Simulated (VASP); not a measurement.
# MgC2 in VASP: settings compared

MgC2 is run at these levels: PBE, LDA, r2SCAN; tasks: relaxation of cell and atoms, single point.

All numbers are computed with VASP 6.6.1; they aren't measurements. Logs are shortened: lines on timing, memory, paths and dates and some standing lists are left out, and cuts for length are marked.

## (1) The cell of the first run

It takes space group P4_2/mnm (No. 136, tetragonal). Conventional cell: a = 3.951 Å, b = 3.951 Å, c = 4.987 Å, α = 90.00°, β = 90.00°, γ = 90.00°. Mg (site symmetry mmm) has 10 C at 2.17 to 2.86 Å within 2.9 Å. Within 1.7 Å of C (site symmetry m2m) lie 1 C at 1.26 Å.

## (2) Relaxation of cell and atoms, PBE

Input file INCAR:

```
SYSTEM = MgC2
PREC = Accurate
ENCUT = 600
EDIFF = 1E-7
ISMEAR = -1
SIGMA = 0.05
LREAL = .FALSE.
LASPH = .TRUE.
NELM = 60
ALGO = Normal
ISIF = 3
LWAVE = .FALSE.
LCHARG = .FALSE.
GGA = PE
IBRION = 2
NSW = 60
EDIFFG = -0.01
```

Input file KPOINTS:

```
regular mesh
0
G
  5 5 5
  0 0 0
```

Input file POSCAR:

```
MgC2
1.0
    3.9507770000      0.0000000000      0.0000000000
    0.0000000000      3.9507770000      0.0000000000
    0.0000000000      0.0000000000      4.9870890000
Mg C
2 4
Direct
    0.0000000000      0.0000000000      0.5000000000
    0.5000000000      0.5000000000      0.0000000000
    0.3876550000      0.6123450000      0.5000000000
    0.1123450000      0.1123450000      0.0000000000
    0.6123450000      0.3876550000      0.5000000000
    0.8876550000      0.8876550000      0.0000000000
```

Potentials or basis: VASP PAW PBE potentials, release 64 (Mg, C).

Command:

```
> cat potpaw_PBE.64/Mg/POTCAR potpaw_PBE.64/C/POTCAR > POTCAR
> mpirun -np 1 vasp_std > vasp.out
```

OUTCAR:

```text
SYSTEM = MgC2
   PREC = Accurate
   ENCUT = 600
   EDIFF = 1E-7
   ISMEAR = -1
   LREAL = .FALSE.
   LASPH = .TRUE.
   NELM = 60
   ISIF = 3
   GGA = PE
   IBRION = 2
   NSW = 60
   EDIFFG = -0.01

 ion  position               nearest neighbor table
   1  0.000  0.000  0.500-   3 2.17   5 2.17   4 2.57   6 2.57   4 2.57   6 2.57   5 2.86   3 2.86
                             5 2.86   3 2.86
   2  0.500  0.500  0.000-   4 2.17   6 2.17   5 2.57   3 2.57   3 2.57   5 2.57   4 2.86   4 2.86
                             6 2.86   6 2.86
   3  0.388  0.612  0.500-   5 1.26   1 2.17   2 2.57   2 2.57   1 2.86   1 2.86
   4  0.112  0.112  0.000-   6 1.26   2 2.17   1 2.57   1 2.57   2 2.86   2 2.86
   5  0.612  0.388  0.500-   3 1.26   1 2.17   2 2.57   2 2.57   1 2.86   1 2.86
   6  0.888  0.888  0.000-   4 1.26   2 2.17   1 2.57   1 2.57   2 2.86   2 2.86

  LATTYP: Found a simple tetragonal cell.
 ALAT       =     3.9507770000
 C/A-ratio  =     1.2623058705

  Lattice vectors:

 A1 = (   3.9507770000,   0.0000000000,   0.0000000000)
 A2 = (   0.0000000000,   3.9507770000,   0.0000000000)
 A3 = (   0.0000000000,   0.0000000000,   4.9870890000)

Analysis of symmetry for initial positions (statically):
=====================================================================
 Subroutine PRICEL returns:
 Original cell was already a primitive cell.

 Routine SETGRP: Setting up the symmetry group for a
 simple tetragonal supercell.

 Subroutine GETGRP returns: Found 16 space group operations
 (whereof  8 operations were pure point group operations)
 out of a pool of 16 trial point group operations.

The static configuration has the point symmetry D_2h.
 The point group associated with its full space group is D_4h.

Analysis of symmetry for dynamics (positions and initial velocities):
=====================================================================
 Subroutine PRICEL returns:
 Original cell was already a primitive cell.

 Routine SETGRP: Setting up the symmetry group for a
 simple tetragonal supercell.

 Subroutine GETGRP returns: Found 16 space group operations
 (whereof  8 operations were pure point group operations)
 out of a pool of 16 trial point group operations.

The dynamic configuration has the point symmetry D_2h.
 The point group associated with its full space group is D_4h.

 Subroutine INISYM returns: Found 16 space group operations
 (whereof  8 operations are pure point group operations),
 and found     1 'primitive' translations

----------------------------------------------------------------------------------------

                                     Primitive cell

  volume of cell :      77.8417

  direct lattice vectors                    reciprocal lattice vectors
     3.950777000  0.000000000  0.000000000     0.253114767  0.000000000  0.000000000
     0.000000000  3.950777000  0.000000000     0.000000000  0.253114767  0.000000000
     0.000000000  0.000000000  4.987089000     0.000000000  0.000000000  0.200517777

  length of vectors
     3.950777000  3.950777000  4.987089000     0.253114767  0.253114767  0.200517777

  position of ions in fractional coordinates (direct lattice)
     0.000000000  0.000000000  0.500000000
     0.500000000  0.500000000  0.000000000
     0.387655000  0.612345000  0.500000000
     0.112345000  0.112345000  0.000000000
     0.612345000  0.387655000  0.500000000
     0.887655000  0.887655000  0.000000000

  ion indices of the primitive-cell ions
   primitive index   ion index
                 1           1
                 2           2
                 3           3
                 4           4
                 5           5
                 6           6

----------------------------------------------------------------------------------------

 KPOINTS: regular mesh

Automatic generation of k-mesh.
 Grid dimensions read from file:
 generate k-points for:    5    5    5

 Generating k-lattice:

  Cartesian coordinates                     Fractional coordinates (reciprocal lattice)
     0.050622953  0.000000000  0.000000000     0.200000000  0.000000000  0.000000000
     0.000000000  0.050622953  0.000000000     0.000000000  0.200000000  0.000000000
     0.000000000  0.000000000  0.040103555     0.000000000  0.000000000  0.200000000

  Length of vectors
     0.050622953  0.050622953  0.040103555

  Shift w.r.t. Gamma in fractional coordinates (k-lattice)
     0.000000000  0.000000000  0.000000000

 Subroutine IBZKPT returns following result:
 ===========================================

 Found     18 irreducible k-points:

 Following reciprocal coordinates:
            Coordinates               Weight
  0.000000  0.000000  0.000000      1.000000
  0.200000  0.000000  0.000000      4.000000
  0.400000  0.000000  0.000000      4.000000
  0.200000  0.200000  0.000000      4.000000
  0.400000  0.200000  0.000000      8.000000
  0.400000  0.400000  0.000000      4.000000
[... 10 lines left out ...]
[... 50 lines left out ...]
   LRPA    =     F    only Hartree local field effects (RPA)
 conjugate gradient relaxation of ions
 non-spin polarized calculation
  energy-cutoff  :      600.00
  volume of cell :       77.84
 maximum number of plane-waves:      2612
 NGX is ok and might be reduce to    32
   NGX = 15   NGY = 15   NGZ = 19

--------------------------------------- Ionic step        1  -------------------------------------------

 number of electron      20.0000001 magnetization

 Free energy of the ion-electron system (eV)
  ---------------------------------------------------
  ext. energy  EPLUGINS =         0.00000000
  ---------------------------------------------------
  free energy    TOTEN  =       -37.38519372 eV

  energy without entropy =      -37.38519372  energy(sigma->0) =      -37.38519372

------------------------ aborting loop because EDIFF is reached ----------------------------------------

  FORCE on cell =-STRESS in cart. coord.  units (eV):
  Direction    XX          YY          ZZ          XY          YZ          ZX
  --------------------------------------------------------------------------------------
  -------------------------------------------------------------------------------------
  Total       -0.2772955     -0.2772955     -0.1824042      0.0000000      0.0000000      0.0000000
  in kB       -5.7074383     -5.7074383     -3.7543370      0.0000000      0.0000000      0.0000000
  external PRESSURE =      -5.0564045 kB  Pullay stress =       0.0000000 kB

 VOLUME and BASIS-vectors are now :
 -----------------------------------------------------------------------------
  energy-cutoff  :      600.00
  volume of cell :       77.84
      direct lattice vectors                 reciprocal lattice vectors
     3.950777000  0.000000000  0.000000000     0.253114767  0.000000000  0.000000000
     0.000000000  3.950777000  0.000000000     0.000000000  0.253114767  0.000000000
     0.000000000  0.000000000  4.987089000     0.000000000  0.000000000  0.200517777
[... 121 lines left out ...]
 POSITION                                       TOTAL-FORCE (eV/Angst)
 -----------------------------------------------------------------------------------
      0.00000      3.93966      2.48818        -0.000000      0.000000      0.000000
      1.96983      1.96983      0.00000        -0.000000      0.000000      0.000000
      1.52545      2.41421      2.48818         0.120597     -0.120597      0.000000
      0.44438      0.44438      4.97636        -0.120597     -0.120597      0.000000
      2.41421      1.52545      2.48818        -0.120597      0.120597     -0.000000
      3.49528      3.49528      0.00000         0.120597      0.120597     -0.000000
 -----------------------------------------------------------------------------------
    total drift:                                0.000000     -0.000000     -0.000000

  FREE ENERGIE OF THE ION-ELECTRON SYSTEM (eV)
  ---------------------------------------------------
  free  energy   TOTEN  =       -37.3856039596 eV

  energy  without entropy=      -37.3856039596  energy(sigma->0) =      -37.38560396

--------------------------------------- Ionic step        5  -------------------------------------------

 number of electron      20.0000001 magnetization

 Free energy of the ion-electron system (eV)
  ---------------------------------------------------
  ext. energy  EPLUGINS =         0.00000000
  ---------------------------------------------------
  free energy    TOTEN  =       -37.38601143 eV

  energy without entropy =      -37.38601143  energy(sigma->0) =      -37.38601143

 E-fermi :   2.2068     XC(G=0):  -9.5327

 val. band max:        1.0731202245   @ k =   0.4000   0.4000   0.4000
 cond. band min:       3.7059014609   @ k =   0.0000   0.0000   0.0000
 fundamental gap:      2.6327812364
 Fermi energy:         2.2068196873

 k-point     1 :       0.0000    0.0000    0.0000
  band No.  band energies     occupation
      1     -11.7695      2.00000
      2     -10.8877      2.00000
      3      -2.3233      2.00000
      4      -1.9030      2.00000
      5      -1.9030      2.00000
      6      -1.8486      2.00000
      7      -0.2161      2.00000
      8       0.7071      2.00000
      9       0.7701      2.00000
     10       0.7701      2.00000
     11       3.7059      0.00000
     12       6.3643      0.00000
     13       6.7263      0.00000
     14       6.7263      0.00000

 k-point     2 :       0.2000    0.0000    0.0000
  band No.  band energies     occupation
      1     -11.6419      2.00000
      2     -10.9130      2.00000
      3      -2.5550      2.00000
      4      -2.5372      2.00000
      5      -2.0767      2.00000
      6      -1.3835      2.00000
      7       0.0657      2.00000
      8       0.3873      2.00000
      9       0.5545      2.00000
     10       0.8427      2.00000
[... 296 lines left out ...]
 POSITION                                       TOTAL-FORCE (eV/Angst)
 -----------------------------------------------------------------------------------
      0.00000      0.00000      2.48952         0.000000      0.000000      0.000000
      1.97086      1.97086      0.00000         0.000000      0.000000      0.000000
      1.52718      2.41455      2.48952         0.000085     -0.000085      0.000000
      0.44369      0.44369      0.00000        -0.000085     -0.000085      0.000000
      2.41455      1.52718      2.48952        -0.000085      0.000085     -0.000000
      3.49804      3.49804      0.00000         0.000085      0.000085     -0.000000
 -----------------------------------------------------------------------------------
    total drift:                                0.000000     -0.000000     -0.000000

  FREE ENERGIE OF THE ION-ELECTRON SYSTEM (eV)
  ---------------------------------------------------
  free  energy   TOTEN  =       -37.3860114271 eV

  energy  without entropy=      -37.3860114271  energy(sigma->0) =      -37.38601143

 reached required accuracy - stopping structural energy minimisation
```

It took 78 s on 1 thread of Intel Xeon Platinum 8259CL at 2.50GHz (Skylake/Cascade Lake), shared host; peak memory 0.21 GiB.

What came out:

| Item | Value |
| --- | --- |
| Free energy | -37.3860 eV |
| Relaxed volume | 12.89 Å³/atom |
| Relaxed cell | a = 3.942 Å, b = 3.942 Å, c = 4.979 Å, α = 90.00°, β = 90.00°, γ = 90.00° |
| Space group after relaxing (to 0.1 Å) | P4_2/mnm (No. 136) |
| Energy gained by relaxing | 0.1 meV/atom |
| Ionic steps | 5 |
| Pressure after relaxing | 0.0 GPa |
| Band gap on the k mesh | 2.63 eV (least direct gap 2.94 eV) |

The path:
| step | energy change (eV) | largest force (eV/Å) | pressure (GPa) | volume (Å³) |
| --- | --- | --- | --- | --- |
| 1 | 0.0000 | 0.0114 | -0.51 | 77.84 |
| 2 | -0.0007 | 0.1023 | 0.12 | 77.38 |
| 3 | -0.0007 | 0.0932 | 0.05 | 77.43 |
| 4 | -0.0004 | 0.1705 | -0.10 | 77.24 |
| 5 | -0.0008 | 0.0001 | -0.01 | 77.36 |

Final structure:
```
CELL_PARAMETERS angstrom
3.94173 0.00000 0.00000
0.00000 3.94173 0.00000
0.00000 0.00000 4.97905
ATOMIC_POSITIONS crystal
Mg 0.00000 0.00000 0.50000
Mg 0.50000 0.50000 0.00000
C 0.38744 0.61256 0.50000
C 0.11256 0.11256 0.00000
C 0.61256 0.38744 0.50000
C 0.88744 0.88744 0.00000
```

Levels at points of the mesh, in eV from the valence-band top:
```tsv
k point	band 7	band 8	band 9	band 10	band 11	band 12	band 13	band 14
(0.00, 0.00, 0.00)	-1.29	-0.37	-0.30	-0.30	2.63	5.29	5.65	5.65
```

Caveat: an odd mesh through Γ misses points on the zone boundary, where band edges can lie.

## (3) Single point, LDA

This run uses another cell than the first one, of 11.06 Å³/atom.

Input file INCAR:

```
SYSTEM = MgC2
ALGO     = Normal         ! electronic algorithm
EDIFF    = 1E-6           ! SCF threshold, eV
ENCUT    = 600            ! plane-wave cutoff, eV
GGA_COMPAT= .FALSE.      
ISIF     = 2              ! what is computed and relaxed
ISMEAR   = -1             ! smearing method
LASPH    = .TRUE.         ! aspherical terms in the spheres
LCHARG   = .FALSE.        ! write CHGCAR
LREAL    = .FALSE.        ! projectors in reciprocal space
LWAVE    = .FALSE.        ! write WAVECAR
NBANDS   = 27             ! bands
NELM     = 120            ! most SCF steps
PREC     = Accurate       ! precision mode
SIGMA    = 0.05           ! smearing width, eV
```

Input file KPOINTS:

```
k-points
0
G
  5 5 5
  0 0 0
```

Input file POSCAR:

```
MgC2
1.0
    3.7915546684      0.0000000000      0.0000000000
    0.0000000000      3.7915546684      0.0000000000
    0.0000000000      0.0000000000      4.6167943881
Mg C
2 4
Direct
    0.0000000000      0.0000000000      0.5000000000
    0.5000000000      0.5000000000      0.0000000000
    0.3846816046      0.6153183954      0.5000000000
    0.1153183954      0.1153183954      0.0000000000
    0.6153183954      0.3846816046      0.5000000000
    0.8846816046      0.8846816046      0.0000000000
```

Potentials or basis: VASP PAW LDA potentials, release 64 (Mg_sv, C).

Command:

```
> cat potpaw_LDA.64/Mg_sv/POTCAR potpaw_LDA.64/C/POTCAR > POTCAR
> mpirun -np 1 vasp_std > vasp.out
```

Run time: 22 s. Hardware: 1 thread of AMD EPYC 7R13 (Zen 3), shared host; peak memory 0.13 GiB.

It converged, with:

- Free energy: -40.7805 eV
- Pressure: 10.2 GPa
- Largest force: 0.076 eV/Å
- Band gap on the k mesh: 1.92 eV (least direct gap 2.23 eV)

Forces in eV/Å, atoms in the order of the input:
```
Mg   0.000  0.000  0.000
Mg   0.000  0.000  0.000
C   -0.054  0.054  0.000
C    0.054  0.054  0.000
C    0.054 -0.054  0.000
C   -0.054 -0.054  0.000
```

Stress tensor (GPa, compression positive):
```
10.26  0.00  0.00
 0.00 10.26  0.00
 0.00  0.00  9.98
```

Levels at points of the mesh, in eV from the valence-band top:
```
           k point  band 16  band 17  band 18  band 19  band 20  band 21
(0.00, 0.00, 0.00)    -0.53    -0.31    -0.31     1.92     5.31     5.41
```

Caveat: the cutoff is under 1.25 times the usual one of these potentials, so pressure, stress and relaxed cells hold a basis-set (Pulay) error; the cell stands under pressure; an odd mesh through Γ misses points on the zone boundary, where band edges can lie.

## (4) Single point, r2SCAN

Input file POSCAR:

```
MgC2
1.0
    3.9507770000      0.0000000000      0.0000000000
    0.0000000000      3.9507770000      0.0000000000
    0.0000000000      0.0000000000      4.9870890000
Mg C
2 4
Direct
   -0.0088950000     -0.0043460000      0.4923900000
    0.5033630000      0.5100160000     -0.0051830000
    0.3876270000      0.6066950000      0.5087150000
    0.1176850000      0.1209630000     -0.0000010000
    0.6130530000      0.3856960000      0.4972100000
    0.8770760000      0.8834810000      0.0045650000
```

Input file INCAR.step1:

```
SYSTEM = MgC2
PREC = Accurate ; ENCUT = 660
ISMEAR = 0 ; SIGMA = 0.01
LREAL = .False. ; LASPH = .True.
NELM = 120 ; NBANDS = 27
GGA = PE ; ALGO = Normal
EDIFF = 1E-5 ; LWAVE = .True.
LCHARG = .False. ; GGA_COMPAT = .False.
```

Input file INCAR.step2:

```
SYSTEM = MgC2
PREC = Accurate ; ENCUT = 660
EDIFF = 1E-6 ; ISMEAR = 0
SIGMA = 0.01 ; LREAL = .False.
LASPH = .True. ; NELM = 120
ALGO = Normal ; ISIF = 2
LWAVE = .False. ; LCHARG = .False.
METAGGA = R2SCAN ; LMIXTAU = .True.
NBANDS = 27 ; ISTART = 1
GGA_COMPAT = .False.
```

Input file KPOINTS:

```
regular mesh
0
Gamma
  5 5 4
  0 0 0
```

Potentials or basis: VASP PAW PBE potentials, release 64 (Mg_sv, C).

Command:

```
> cat potpaw_PBE.64/Mg_sv/POTCAR potpaw_PBE.64/C/POTCAR > POTCAR
> cp INCAR.step1 INCAR
> mpirun -np 1 vasp_std > vasp.out
> cp INCAR.step2 INCAR
> mpirun -np 1 vasp_std > vasp.out
```

It took 3.3 min on 1 thread of Intel Xeon 6975P-C (Granite Rapids), shared host; peak memory 0.3 GiB.

Results (log left out):

```yaml
Free_energy: -46.0395 eV
Pressure: -5.5 GPa
Largest_force: 6.169 eV/Å
Band_gap_on_the_k_mesh: 2.55 eV (least direct gap 2.67 eV)
```

Forces in eV/Å, atoms in the order of the input:
```
Mg   0.185 -0.166  0.065
Mg  -0.464 -0.383  0.068
C   -0.046  0.134 -0.204
C   -4.000 -3.973  0.128
C   -0.099  0.093  0.111
C    4.425  4.295 -0.168
```

Stress tensor (GPa, compression positive):
```
-7.58 -6.19 -0.29
-6.19 -7.55  0.48
-0.29  0.48 -1.31
```

Levels at points of the mesh, in eV from the valence-band top:
| k point | band 15 | band 16 | band 17 | band 18 | band 19 | band 20 | band 21 | band 22 |
| --- | --- | --- | --- | --- | --- | --- | --- | --- |
| (0.00, 0.00, 0.00) | -1.54 | -0.49 | -0.32 | -0.13 | 2.55 | 5.27 | 5.35 | 5.96 |
| (0.00, 0.00, 0.50) | -0.83 | -0.50 | -0.46 | -0.28 | 3.37 | 3.95 | 5.57 | 6.14 |

Caveat: the cell stands under tension; the PAW data sets were made with another functional, which shifts forces and pressure a little; an odd mesh through Γ misses points on the zone boundary, where band edges can lie.

## (5) Summary

| task | level | potentials or basis | cell | k mesh | cutoff (eV) | smearing | gap on the mesh (eV) | pressure (GPa) | largest force (eV/Å) |
| --- | --- | --- | --- | --- | --- | --- | --- | --- | --- |
| relaxation of cell and atoms | PBE | VASP PAW PBE potentials, release 64 (Mg, C) | relaxed from a = 3.951, b = 3.951, c = 4.987 Å, 6 atoms, atomic positions A | 5 × 5 × 5 | 600 | fermi-dirac 0.05 eV | 2.63 | 0.0 | - |
| single point | LDA | VASP PAW LDA potentials, release 64 (Mg_sv, C) | a = 3.792, b = 3.792, c = 4.617 Å, 6 atoms, atomic positions B | 5 × 5 × 5 | 600 | fermi-dirac 0.05 eV | 1.92 | 10.2 | 0.08 |
| single point | r2SCAN | VASP PAW PBE potentials, release 64 (Mg_sv, C) | a = 3.951, b = 3.951, c = 4.987 Å, 6 atoms, atomic positions C | 5 × 5 × 4 | 660 | gaussian 0.01 eV | 2.55 | -5.5 | 6.17 |

Alike in all rows: no spin polarisation.

Caveats: an odd mesh through Γ misses points on the zone boundary, where band edges can lie; the cutoff is under 1.25 times the usual one of these potentials, so pressure, stress and relaxed cells hold a basis-set (Pulay) error (at least some runs); the cell stands under pressure (at least some runs); the cell stands under tension (at least some runs); the PAW data sets were made with another functional, which shifts forces and pressure a little (at least some runs).

Absolute energies hang on the potentials; compare differences alone.

Follow-up:

A setting needs another look in one of the VASP runs behind these results (MgC2, LDA, 5×5×5 mesh, Mg_sv). ENCUT = 600 eV leaves little margin over the default cutoff (ENMAX) of the Mg_sv potential. An incomplete basis shows most in the stress, where it acts as a false pressure (Pulay stress), and so also in a relaxed cell. The usual choice for stresses is about 1.3 times the largest ENMAX.

The run was repeated with this line in the INCAR, and nothing else changed:

```
ENCUT = 650
```

|  | first run | second run |
| --- | --- | --- |
| pressure (GPa) | 10.17 | 9.94 |
| gap on the k mesh (eV) | 1.92 | 1.92 |
| largest force on an atom (eV/Å) | 0.076 | 0.078 |

With the change the pressure falls by 0.23 GPa. As far as this setting goes, the second run's values are the better ones. The other settings and the input cell are as before, and weren't tested.

Both runs used VASP 6.6.1, the later one in a build with local bug fixes that don't change this comparison. The second took 23 s on one core of an Intel Xeon 6975P-C, on a shared host.
